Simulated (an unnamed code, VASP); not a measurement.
# Ti (Titanium) in two plane-wave programs, part 2 of 2

One calculation is typed for both programs; each brings its own data sets. How far apart do they land? The structure shown comes from an earlier run, which isn't shown and may have moved the atoms alone.

VASP 6.6.1 and the unnamed code.

So far: Starting point; the unnamed code: elastic constants, PBEsol, pair 1.

### Step 3. VASP: elastic constants, PBEsol, pair 1

Level of this step: PBEsol; plane waves and PAW (Ti_sv) (VASP).

The same cell, functional, mesh and smearing now go to VASP, with its own data sets.

Lines of VASP's logs that name or quote its potential files are left out.

File INCAR:

```
SYSTEM = Ti
PREC = Accurate
ENCUT = 500
EDIFF = 1E-08
NELM = 120
ISMEAR = 0
SIGMA = 0.1
LREAL = .FALSE.
ALGO = Normal
GGA = PS
NBANDS = 18
LASPH = .TRUE.
LORBIT = 11
LWAVE = .FALSE.
LCHARG = .FALSE.
ISIF = 3
IBRION = 6
NFREE = 2
POTIM = 0.015
NSW = 1
GGA_COMPAT = .FALSE.
KPAR = 2
```

File POSCAR:

```
Ti
1.0
    2.8620455875      0.0000000000      0.0000000000
   -1.4310227937      2.4786041855      0.0000000000
    0.0000000000      0.0000000000      4.5454333826
Ti
2
Direct
    0.3333333333      0.6666666667      0.2500000000
    0.6666666667      0.3333333333      0.7500000000
```

File KPOINTS:

```
Automatic mesh
0
Gamma
15 15 8
0 0 0
```

PAW data sets: Ti_sv (PBE family, release 64).

Command:

```bash
$ mpirun -np 2 vasp_std
```

Numbers of over 12 decimals in the logs are rounded to 6 here.

The program printed:

```text
[banner, memory and clock lines left out]
running    2 mpi-ranks, on    1 nodes
 distrk:  each k-point on    1 cores,    2 groups
 distr:  one band on    1 cores,    1 groups

 POSCAR found type information on POSCAR Ti
 POSCAR found :  1 types and       2 ions
|                                                                             |
|               ----> ADVICE to this user running VASP <----                  |
|                                                                             |
|     You enforced a specific xc type in the INCAR file but a different       |
|     [... a line on the potential file left out ...]
|     I HOPE YOU KNOW WHAT YOU ARE DOING!                                     |
|                                                                             |

 LDA part: xc-table for (Slater+PW92), standard interpolation
 POSCAR, INCAR and KPOINTS ok, starting setup
 FFT: planning ... GRIDC
 FFT: planning ... GRID_SOFT
 FFT: planning ... GRID
 WAVECAR not read
 entering main loop
       N       E                     dE             d eps       ncg     rms          rms(c)
DAV:   1     0.253845591237E+03    0.25385E+03   -0.12991E+04  4876   0.165E+03
DAV:   2     0.110693226871E+02   -0.24278E+03   -0.23954E+03  4948   0.451E+02
DAV:   3    -0.176295042190E+02   -0.28699E+02   -0.28304E+02  9146   0.127E+02
[... 10 lines left out ...]
DAV:  14    -0.166680532441E+02   -0.15170E-06   -0.17366E-07  6948   0.263E-03    0.425E-04
DAV:  15    -0.166680533068E+02   -0.62689E-07   -0.15891E-08  3924   0.831E-04    0.666E-05
DAV:  16    -0.166680533133E+02   -0.65033E-08   -0.25855E-09  2776   0.499E-04
   1 F= -.16668053E+02 E0= -.16663096E+02  d E =-.991484E-02
[... from here on, the cycles between the ionic steps are left out ...]
   2 F= -.16676413E+02 E0= -.16671550E+02  d E =-.972585E-02
   9 F= -.16666433E+02 E0= -.16661475E+02  d E =-.991605E-02
  10 F= -.16667130E+02 E0= -.16662214E+02  d E =-.983350E-02
  11 F= -.16667130E+02 E0= -.16662214E+02  d E =-.983349E-02
  12 F= -.16667119E+02 E0= -.16662198E+02  d E =-.984081E-02
  13 F= -.16667119E+02 E0= -.16662198E+02  d E =-.984080E-02
  14 F= -.16667895E+02 E0= -.16662929E+02  d E =-.993167E-02
  15 F= -.16667895E+02 E0= -.16662929E+02  d E =-.993167E-02
  16 F= -.16667604E+02 E0= -.16662671E+02  d E =-.986674E-02
 Finite differences progress:
  Degree of freedom:   8/  8
  Displacement:        1/  2
  Total:              15/ 16
 bond charge predicted
       N       E                     dE             d eps       ncg     rms          rms(c)
DAV:   1    -0.166460141106E+02    0.21590E-01   -0.29643E+00  8506   0.408E+01    0.343E-01
DAV:   2    -0.166679121361E+02   -0.21898E-01   -0.22804E-01  6936   0.490E+00    0.201E-01
DAV:   3    -0.166676575816E+02    0.25455E-03   -0.61656E-03 10040   0.887E-01    0.595E-02
DAV:   4    -0.166676434421E+02    0.14139E-04   -0.53027E-04  7466   0.247E-01    0.274E-02
DAV:   5    -0.166676026358E+02    0.40806E-04   -0.19048E-04  9496   0.176E-01    0.330E-03
DAV:   6    -0.166676040427E+02   -0.14069E-05   -0.19995E-05  8182   0.467E-02    0.189E-03
DAV:   7    -0.166676040104E+02    0.32333E-07   -0.11989E-06  9132   0.128E-02    0.540E-04
DAV:   8    -0.166676040086E+02    0.18013E-08   -0.87425E-08  8850   0.410E-03
  17 F= -.16667604E+02 E0= -.16662671E+02  d E =-.986671E-02
 Finite differences progress:
  Degree of freedom:   8/  8
  Displacement:        2/  2
  Total:              16/ 16
```

From OUTCAR (step 3):

```text
ion  position               nearest neighbor table
   1  0.333  0.667  0.250-   2 2.81   2 2.81   2 2.81   2 2.81   2 2.81   2 2.81
   2  0.667  0.333  0.750-   1 2.81   1 2.81   1 2.81   1 2.81   1 2.81   1 2.81

  LATTYP: Found a hexagonal cell.
 ALAT       =     2.8620455875
 C/A-ratio  =     1.5881764436

 Subroutine GETGRP returns: Found 24 space group operations
 (whereof 12 operations were pure point group operations)

The static configuration has the point symmetry D_3d.
 The point group associated with its full space group is D_6h.

 Found    135 irreducible k-points:

   k-points           NKPTS =    135   k-points in BZ     NKDIM =    135   number of bands    NBANDS=     18

   dimension x,y,z NGX =    24 NGY =   24 NGZ =   36
   dimension x,y,z NGXF=    48 NGYF=   48 NGZF=   72

   ENCUT  =  500.0 eV  36.75 Ry    6.06 a.u.   5.22  5.22  8.29*2*pi/ulx,y,z

   NELECT =      24.0000    total number of electrons

 k-points in reciprocal lattice and weights: Automatic mesh
   0.00000000  0.00000000  0.00000000       0.001
   0.06666667  0.00000000  0.00000000       0.003
   0.13333333  0.00000000  0.00000000       0.003
   0.20000000  0.00000000  0.00000000       0.003
   0.26666667  0.00000000  0.00000000       0.003
   0.33333333  0.00000000  0.00000000       0.003
   0.40000000  0.00000000  0.00000000       0.003
   0.46666667  0.00000000  0.00000000       0.003
   0.06666667  0.06666667  0.00000000       0.003
[...]
0.33333333  0.26666667  0.50000000       0.007
   0.33333333  0.33333333  0.50000000       0.001

 average (electrostatic) potential at core
       1 -71.3180       2 -71.3179
[... 29 lines left out ...]
     14      10.1567      0.00000
     15      10.3135      0.00000
    ...

 k-point     3 :       0.1333    0.0000    0.0000
  band No.  band energies     occupation
    ...
      6     -23.4344      2.00000
      7     -23.3911      2.00000
      8     -23.3438      2.00000
      9       3.1640      2.00000
     10       6.5342      2.00000
     11       9.0906      0.35713
     12       9.1772      0.03186
     13      10.0953      0.00000
     14      10.2156      0.00000
     15      10.4601      0.00000
    ...

  Total        0.8875104      0.8875104      0.7888912      0.0000000      0.0000000     -0.0000000
  in kB       44.0986214     44.0986214     39.1984308      0.0000000      0.0000000     -0.0000000
  external PRESSURE =      42.4652245 kB  Pullay stress =       0.0000000 kB

  energy-cutoff  :      500.00
  volume of cell :       32.24
      direct lattice vectors                 reciprocal lattice vectors
     2.862045587  0.000000000  0.000000000     0.349400444  0.201726441  0.000000000
    -1.431022794  2.478604186  0.000000000     0.000000000  0.403452881  0.000000000
     0.000000000  0.000000000  4.545433383     0.000000000  0.000000000  0.220001024

 POSITION                                       TOTAL-FORCE (eV/Angst)
 -----------------------------------------------------------------------------------
     -0.00000      1.65240      1.12136        -0.000000      0.000000      0.060379
      1.43102      0.82620      3.40908         0.000000      0.000000     -0.060379
 -----------------------------------------------------------------------------------
    total drift:                               -0.000000      0.000000     -0.000521

  FREE ENERGIE OF THE ION-ELECTRON SYSTEM (eV)
  ---------------------------------------------------
  free  energy   TOTEN  =       -16.6676040086 eV

  energy  without entropy=      -16.6577373000  energy(sigma->0) =      -16.66267065

  SYMMETRIZED ELASTIC MODULI (kBar)
 Direction    XX          YY          ZZ          XY          YZ          ZX
 --------------------------------------------------------------------------------
 XX        2183.4099    753.9196    927.9502      0.0000      0.0000      0.0000
 YY         753.9196   2183.4099    927.9502      0.0000     -0.0000     -0.0000
 ZZ         927.9502    927.9502   2089.9313      0.0000      0.0000      0.0000
 XY           0.0000      0.0000      0.0000    714.7452      0.0000     -0.0000
 YZ           0.0000     -0.0000      0.0000      0.0000    410.8892      0.0000
 ZX           0.0000      0.0000      0.0000     -0.0000      0.0000    410.8891
 --------------------------------------------------------------------------------

 Eigenvectors and eigenvalues of the dynamical matrix
 ----------------------------------------------------

   1 f  =    6.408970 THz    40.268743 2PiTHz  213.780211 cm-1    26.505356 meV
             X         Y         Z           dx          dy          dz
     -0.000000  1.652403  1.136358     0.000000    0.000000    0.707107
      1.431023  0.826201  3.409075    -0.000000    0.000000   -0.707107

   2 f  =    3.782760 THz    23.767784 2PiTHz  126.179301 cm-1    15.644232 meV
             X         Y         Z           dx          dy          dz
     -0.000000  1.652403  1.136358     0.668723    0.229805   -0.000000
      1.431023  0.826201  3.409075    -0.668723   -0.229805    0.000000

   3 f  =    3.782760 THz    23.767784 2PiTHz  126.179301 cm-1    15.644232 meV
             X         Y         Z           dx          dy          dz
     -0.000000  1.652403  1.136358    -0.229805    0.668723    0.000000
      1.431023  0.826201  3.409075     0.229805   -0.668723    0.000000

   4 f  =    0.000000 THz     0.000000 2PiTHz    0.000002 cm-1     0.000000 meV
             X         Y         Z           dx          dy          dz
     -0.000000  1.652403  1.136358     0.503397   -0.496580    0.000000
      1.431023  0.826201  3.409075     0.503397   -0.496580    0.000000

   5 f  =    0.000000 THz     0.000000 2PiTHz    0.000001 cm-1     0.000000 meV
             X         Y         Z           dx          dy          dz
     -0.000000  1.652403  1.136358    -0.496580   -0.503397   -0.000000
      1.431023  0.826201  3.409075    -0.496580   -0.503397    0.000000

   6 f  =    0.000000 THz     0.000000 2PiTHz    0.000000 cm-1     0.000000 meV
             X         Y         Z           dx          dy          dz
     -0.000000  1.652403  1.136358     0.000000    0.000000    0.707107
      1.431023  0.826201  3.409075    -0.000000    0.000000    0.707107

 ELASTIC MODULI CONTR FROM IONIC RELAXATION (kBar)
 Direction    XX          YY          ZZ          XY          YZ          ZX
 --------------------------------------------------------------------------------
 XX        -233.1618    233.1618     -0.0000     -0.0000     -0.0000     -0.0000
 YY         233.1618   -233.1618      0.0000     -0.0000     -0.0000     -0.0000
 ZZ          -0.0000      0.0000     -0.0000     -0.0000     -0.0000     -0.0000
 XY          -0.0000     -0.0000     -0.0000   -233.1618      0.0000      0.0000
 YZ          -0.0000     -0.0000     -0.0000      0.0000     -0.0000     -0.0000
 ZX          -0.0000     -0.0000     -0.0000      0.0000     -0.0000     -0.0000
 --------------------------------------------------------------------------------

 TOTAL ELASTIC MODULI (kBar)
 Direction    XX          YY          ZZ          XY          YZ          ZX
 --------------------------------------------------------------------------------
 XX        1950.2481    987.0815    927.9502      0.0000      0.0000     -0.0000
 YY         987.0815   1950.2481    927.9502      0.0000     -0.0000     -0.0000
 ZZ         927.9502    927.9502   2089.9313      0.0000     -0.0000      0.0000
 XY           0.0000      0.0000      0.0000    481.5833      0.0000     -0.0000
 YZ           0.0000     -0.0000     -0.0000      0.0000    410.8892      0.0000
 ZX          -0.0000      0.0000      0.0000     -0.0000      0.0000    410.8891
 --------------------------------------------------------------------------------

 total charge
# of ion       s       p       d       tot
------------------------------------------
    1        2.267   6.137   1.942  10.347
    2        2.267   6.137   1.942  10.347
--------------------------------------------------
tot          4.535  12.273   3.885  20.693

[... 3 further parts left out ...]
```

The last energy, forces, stress and levels in OUTCAR belong to the last displaced cell, not to the cell of POSCAR. The PAW data sets were made with PBE, which is usual practice but a small mismatch for other functionals.

Levels, forces or a CONTCAR printed for this step are those of its last displaced cell, not of the structure at rest.

### Step 4. Comparison

Known differences besides the potentials themselves: the cutoff is 420 eV in the unnamed code and 500 eV in VASP; the unnamed code makes its cores anew for this functional, VASP keeps those of its PBE data sets; VASP takes each elastic constant from one size of strain, the unnamed code from those that its log lists. Total energies have different zeros and are not compared.

The two programs side by side:

| quantity | unnamed code | VASP | difference |
| --- | --- | --- | --- |
| C11 (GPa) | 199.5 | 195.0 | +2.32 % |
| C22 (GPa) | 199.5 | 195.0 | +2.32 % |
| C33 (GPa) | 208.6 | 209.0 | -0.19 % |
| C12 (GPa) | 104.8 | 98.7 | +6.16 % |
| C13 (GPa) | 99.2 | 92.8 | +6.94 % |
| C23 (GPa) | 99.2 | 92.8 | +6.94 % |
| C44 (GPa) | 40.3 | 41.1 | -2.01 % |
| C55 (GPa) | 40.3 | 41.1 | -2.01 % |
| C66 (GPa) | 47.4 | 48.2 | -1.63 % |

### Step 5. The unnamed code: elastic constants, PBEsol, pair 2

Elastic constants are differences of stresses under small strains, so they test the stress and the mesh. The cell compared in this pair holds 33.38 Å³, against 32.24 Å³ for the pair before.

The structure shown comes from an earlier run, which isn't shown and may have moved the atoms alone.

File input.yaml:

```yaml
crystal:
  lattice:
    - [2.9026593972, 0.0, 0.0]
    - [-1.4513296986, 2.5137767765, 0.0]
    - [0.0, 0.0, 4.5746058386]
  atoms:
    - { symbol: Ti, position: [0.3333333333, 0.6666666667, 0.25] }
    - { symbol: Ti, position: [0.6666666667, 0.3333333333, 0.75] }
kpoints:
  mp_grid: { grid: [15, 15, 8] }
hamiltonian:
  xc: pbesol
scf:
  occupations: { method: gaussian, width: 0.1 }
output:
  forces: true
  stress: true
  eigenvalues: true
basis:
  ecutwfc: 290.0
elastic:
  mode: relaxed_ion
  stencil: two_point
```

Command:

```bash
$ dft run input.yaml --threads 4 --pin off --max-ram 8192MiB --backend cpu --events-out ev --progress --plain --runs-dir out
```

The program printed:

```text
Warning: basis.ecutwfc = 290 eV is below the records' recommended 420 eV, and the density's cutoff is lower with it unless basis.ecutrho_ratio is high enough to keep the records' density cutoff: compare with a run at a higher cutoff
[...]
Crystal: 2 atoms, lattice volume = 33.379 Å³
[...]
2.000e-3       0.4170       -4947.3684516       6   34888    386   relax 0 steps, max|allowed force component| 3.89e-16 eV/Å
[...]
δ    σ_23 (GPa)             F (eV)   n_scf  n_hpsi   n_pw
    -2.000e-3      -0.0912       -4947.3683264      12  162079    384   relax 3 steps, max|allowed force component| 8.97e-7 eV/Å
     2.000e-3       0.0912       -4947.3683264      12  162191    384   relax 3 steps, max|allowed force component| 8.98e-7 eV/Å
[key lines of the parts left out:]
SCF converged after 8 iterations
Free energy (F): -4947.367640 eV
Fermi energy:    13.885957 eV
P = ⅓ Tr σ = 0.0003 GPa (0.003 kbar)
```

The job ended after 97 s (4 threads of Arm Neoverse V1, overloaded host; peak memory 0.49 GiB).

### Step 6. VASP: elastic constants, PBEsol, pair 2

The same cell, functional, mesh and smearing now go to VASP, with its own data sets.

INCAR is that of step 3.

File POSCAR:

```
Ti
1.0
    2.9026593972      0.0000000000      0.0000000000
   -1.4513296986      2.5137767765      0.0000000000
    0.0000000000      0.0000000000      4.5746058386
Ti
2
Direct
    0.3333333333      0.6666666667      0.2500000000
    0.6666666667      0.3333333333      0.7500000000
```

KPOINTS is that of step 3.

Command:

```bash
$ mpirun -np 2 vasp_std
```

The program printed:

```text
[banner, memory and clock lines left out]
running    2 mpi-ranks, on    1 nodes
[...]
[... a notice as in an earlier step ...]

 LDA part: xc-table for (Slater+PW92), standard interpolation
 POSCAR, INCAR and KPOINTS ok, starting setup
[...]
entering main loop
       N       E                     dE             d eps       ncg     rms          rms(c)
DAV:   1     0.254950175482E+03    0.25495E+03   -0.12919E+04  4868   0.164E+03
DAV:   2     0.108928547631E+02   -0.24406E+03   -0.24069E+03  4966   0.452E+02
DAV:   3    -0.176872190847E+02   -0.28580E+02   -0.28269E+02  9092   0.127E+02
DAV:   4    -0.188595626711E+02   -0.11723E+01   -0.11705E+01  5604   0.268E+01
[...]
DAV:  15    -0.166833281782E+02    0.17816E-07   -0.24866E-08  5044   0.127E-03    0.993E-05
DAV:  16    -0.166833282123E+02   -0.34071E-07   -0.22908E-09  2798   0.289E-04    0.257E-05
DAV:  17    -0.166833282111E+02    0.11651E-08   -0.89236E-10  2754   0.215E-04
   1 F= -.16683328E+02 E0= -.16678418E+02  d E =-.981992E-02
[... from here on, the cycles between the ionic steps are left out ...]
   2 F= -.16678130E+02 E0= -.16673290E+02  d E =-.967994E-02
   9 F= -.16681741E+02 E0= -.16676799E+02  d E =-.988496E-02
  10 F= -.16682325E+02 E0= -.16677423E+02  d E =-.980501E-02
  11 F= -.16682325E+02 E0= -.16677423E+02  d E =-.980501E-02
  12 F= -.16682331E+02 E0= -.16677425E+02  d E =-.981290E-02
  13 F= -.16682331E+02 E0= -.16677425E+02  d E =-.981289E-02
  14 F= -.16683161E+02 E0= -.16678239E+02  d E =-.984311E-02
  15 F= -.16683161E+02 E0= -.16678239E+02  d E =-.984310E-02
  16 F= -.16682945E+02 E0= -.16678059E+02  d E =-.977246E-02
  17 F= -.16682945E+02 E0= -.16678059E+02  d E =-.977242E-02
 Finite differences progress:
  Degree of freedom:   8/  8
  Displacement:        2/  2
  Total:              16/ 16
```

Parts of OUTCAR (step 6):

```text
  Total       -0.0359706     -0.0359706      0.0248021      0.0000000      0.0000000      0.0000000
  in kB       -1.7265606     -1.7265606      1.1904798      0.0000000      0.0000000      0.0000000
  external PRESSURE =      -0.7542138 kB  Pullay stress =       0.0000000 kB

 POSITION                                       TOTAL-FORCE (eV/Angst)
 -----------------------------------------------------------------------------------
     -0.00000      1.67585      1.12865         0.000000     -0.000000      0.051473
      1.45133      0.83793      3.43095        -0.000000      0.000000     -0.051473
 -----------------------------------------------------------------------------------
    total drift:                               -0.000000      0.000000     -0.000549

  FREE ENERGIE OF THE ION-ELECTRON SYSTEM (eV)
  ---------------------------------------------------
  free  energy   TOTEN  =       -16.6829447789 eV

  energy  without entropy=      -16.6731723571  energy(sigma->0) =      -16.67805857

[... 1 part as in an earlier step ...]

[... 2 further parts left out ...]
[key lines of the parts left out:]
E-fermi :   8.6441
```

Levels, forces or a CONTCAR printed for this step are those of its last displaced cell, not of the structure at rest.

### Step 7. Side by side

What differs besides the data sets and the points named for the pairs above, as far as they apply: the cutoff is 290 eV in the unnamed code and 500 eV in VASP; the unnamed code's log warns that its cutoff lies below the recommended one. Total energies have different zeros and are not compared.

Compared:

```
 quantity  unnamed  VASP  difference
C11 (GPa)   188.7  181.8     +3.83 %
C22 (GPa)   188.7  181.8     +3.83 %
C33 (GPa)   192.3  194.5     -1.12 %
C12 (GPa)    87.3   89.9     -2.92 %
C13 (GPa)    86.1   84.1     +2.38 %
C23 (GPa)    86.1   84.1     +2.38 %
C44 (GPa)    45.6   42.6     +6.89 %
C55 (GPa)    45.6   42.6     +6.89 %
C66 (GPa)    50.7   45.9    +10.44 %
```

### Step 8. What came out

```yaml
difference_in_c13_elastic_constants_pbesol_pair_1: 6.9 %
difference_in_c66_elastic_constants_pbesol_pair_2: 10 %
```

**Reading.** The difference in C66 is 10 % (elastic constants, PBEsol, pair 2), beyond the 5 % picked in this series as the mark of a large difference. How closely two codes agree says nothing of how well the functional describes the real material.

### Correction: elastic constants of a cell under stress

The cell of VASP's elastic run in step 3 isn't at equilibrium: it stands at a pressure of 4.2 GPa. IBRION = 6 differentiates the stress times the volume, which gives the slope of stress against strain only at zero stress. Otherwise the constants that change the volume, C11 to C33, come out too low in a compressed cell and too high in a stretched one, each by about the size of the stress along its axis, and VASP doesn't warn of it.

The slopes can be measured directly. The cell is stretched and compressed by 1 % along x, y and z, the atoms are relaxed in each of the six cells, and the stresses are differenced. Six more cells at 0.5 % test the step. Changes to INCAR:

```diff
-ISIF = 3
+ISIF = 2
-IBRION = 6
+IBRION = 2
-NFREE = 2
-POTIM = 0.015
-NSW = 1
+NSW = 40
-KPAR = 2
+KPAR = 4
+EDIFFG = -0.002
```

KPAR shares the k points among the ranks. The first run was on 2 MPI ranks of Intel Xeon Platinum 8488C (Sapphire Rapids), shared host. The new runs used another build of VASP 6.6.1, on 4 MPI ranks of AMD EPYC (Zen 3) in a virtual machine, shared host. In GPa, with Cij and Cji averaged:

| constant | first run | from ±1 % | from ±0.5 % | unnamed code |
| --- | --- | --- | --- | --- |
| C11 | 195.0 | 196.4 | 197.1 | 199.5 |
| C12 | 98.7 | 102.8 | 102.4 | 104.8 |
| C13 | 92.8 | 96.5 | 96.7 | 99.0 |
| C22 | 195.0 | 196.8 | 196.8 | 199.5 |
| C33 | 209.0 | 208.7 | 207.0 | 208.6 |
| mean of the nine (Voigt bulk modulus) | 129.7 | 132.6 | 132.5 | 134.8 |

Halving the strain moves no constant by more than 1.7 GPa. On average the direct constants lie 2.9 GPa above the first ones, where the pressure alone would put them 4.2 GPa above. The unnamed code's mean less VASP's goes from +5.1 to +2.2 GPa. The shear constants weren't repeated. Relaxing the cell to zero stress before an elastic run avoids the question.

[Lines on the potential files, build, host, timing and source positions are cut from VASP's logs without a mark.]

[Logs are printed without paths, hosts, clocks, repeated set-up lines and the standing remarks that a program may print on its own settings, such as how far it seeks lower states.]

[Hosts, paths, dates, database ids (printed as entryN), source tags and the programs' standing remarks are cut or masked in the printed files.]

[VASP runs that did not converge can be left out without a line of their own.]
